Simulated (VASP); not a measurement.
GaIr4:

```
Ga Ir
1.0
    -2.78212    2.78212    2.78212
     2.78212   -2.78212    2.78212
     2.78212    2.78212   -2.78212
Ga Ir
1 4
Direct
  0.00000 0.00000 0.00000
  0.00000 0.63058 0.00000
  0.36942 0.36942 0.36942
  0.00000 0.00000 0.63058
  0.63058 0.00000 0.00000
```

- Program: VASP 6.6.1
- Task: relaxation of cell and atoms
- Functional: PBE
- Potentials or basis: VASP PAW PBE potentials, release 64 (Ga_d, Ir)
- Cutoff: 600 eV
- k mesh: 4 × 4 × 4
- Occupations: gaussian, width 0.1 eV
- Spin: no spin polarisation

At the start: pressure 98.1 GPa; volume 17.23 Å³/atom.

Problem. How do energy, volume and symmetry change on relaxing?

Solution. Over 15 steps the energy falls by 4822.8 meV/atom and the volume is 17.40 Å³/atom (+1.0 %); space group Im-3m (No. 229, to 0.05 Å).

The path:
| step | energy change (eV) | largest force (eV/Å) | pressure (GPa) | volume (Å³) |
| --- | --- | --- | --- | --- |
| 1 | 0.0000 | 27.5214 | 98.12 | 86.14 |
| 2 | -4.7675 | 1.2560 | -6.26 | 295.96 |
| 3 | -5.0335 | 1.1840 | -7.02 | 282.35 |
| 4 | -5.4017 | 1.0863 | -7.97 | 268.02 |
| 5 | -13.5997 | 0.0131 | -22.32 | 160.27 |
| 6 | -20.2800 | 0.2363 | -27.05 | 119.40 |
| 7 | -22.2220 | 2.1991 | -16.31 | 101.86 |
| 8 | -22.2282 | 2.7300 | -12.95 | 99.44 |
| 9 | -22.2381 | 2.5361 | -14.18 | 100.28 |
| 10 | -23.6740 | 1.7553 | 13.85 | 82.33 |
| 11 | -23.7084 | 1.9423 | 8.74 | 84.21 |
| 12 | -24.0586 | 0.6965 | 2.21 | 86.21 |
| 13 | -24.0999 | 0.0750 | 3.22 | 85.69 |
| 14 | -24.0900 | 0.1592 | -3.71 | 88.81 |
| 15 | -24.1138 | 0.0327 | 0.08 | 87.02 |

Final structure:
```cif
data_structure
_symmetry_space_group_name_H-M 'P 1'
_symmetry_Int_Tables_number 1
_cell_length_a 4.8352
_cell_length_b 4.8352
_cell_length_c 4.8352
_cell_angle_alpha 109.471
_cell_angle_beta 109.471
_cell_angle_gamma 109.471
_cell_volume 87.02
loop_
_atom_site_label
_atom_site_type_symbol
_atom_site_fract_x
_atom_site_fract_y
_atom_site_fract_z
_atom_site_occupancy
Ga1 Ga 0.00000 0.00000 0.00000 1
Ir1 Ir 0.00000 0.50037 0.00000 1
Ir2 Ir 0.49963 0.49963 0.49963 1
Ir3 Ir 0.00000 0.00000 0.50037 1
Ir4 Ir 0.50037 0.00000 0.00000 1
```

Caveat: the k points lie up to 0.40 Å⁻¹ apart in the final cell.

The PBE cell relaxation behind this (5 atoms in its input) needed 6.3 min (wall time) on one MPI rank of AMD EPYC 7R13 (Zen 3). Launch command: `mpirun -np 1 vasp_std > vasp.out`. The host was shared with other jobs.

Refining the calculation:

The output of the VASP run above holds a warning:

```
Your highest band is occupied at some k-points! Unless you are
performing a calculation for an insulator or semiconductor, without
unoccupied bands, you have included TOO FEW BANDS!! Please increase
the parameter NBANDS in file INCAR to ensure that the highest band
is unoccupied at all k-points. It is always recommended to include
a few unoccupied bands to accelerate the convergence of
molecular-dynamics runs (even for insulators or semiconductors),
since the presence of unoccupied bands improves wavefunction
prediction and helps to suppress 'band-crossings'.
```

With 29 bands the highest one wasn't always empty. A run without an empty band can't tell whether further states should be occupied, and if they should, its results are off.

The run was repeated with this line in the INCAR, and nothing else changed:

```
NBANDS = 41
```

The warning no longer appears.

|  | first run | second run |
| --- | --- | --- |
| relaxed volume per atom (Å³) | 17.40 | 17.40 |
| relaxed length of the first cell vector (Å) | 4.835 | 4.835 |

Here the values hardly move, which could only be known by checking.

Both runs used VASP 6.6.1, the later one in a build with local bug fixes. The second took 6.9 min on one core of an Intel Xeon 6975P-C, on a shared host.
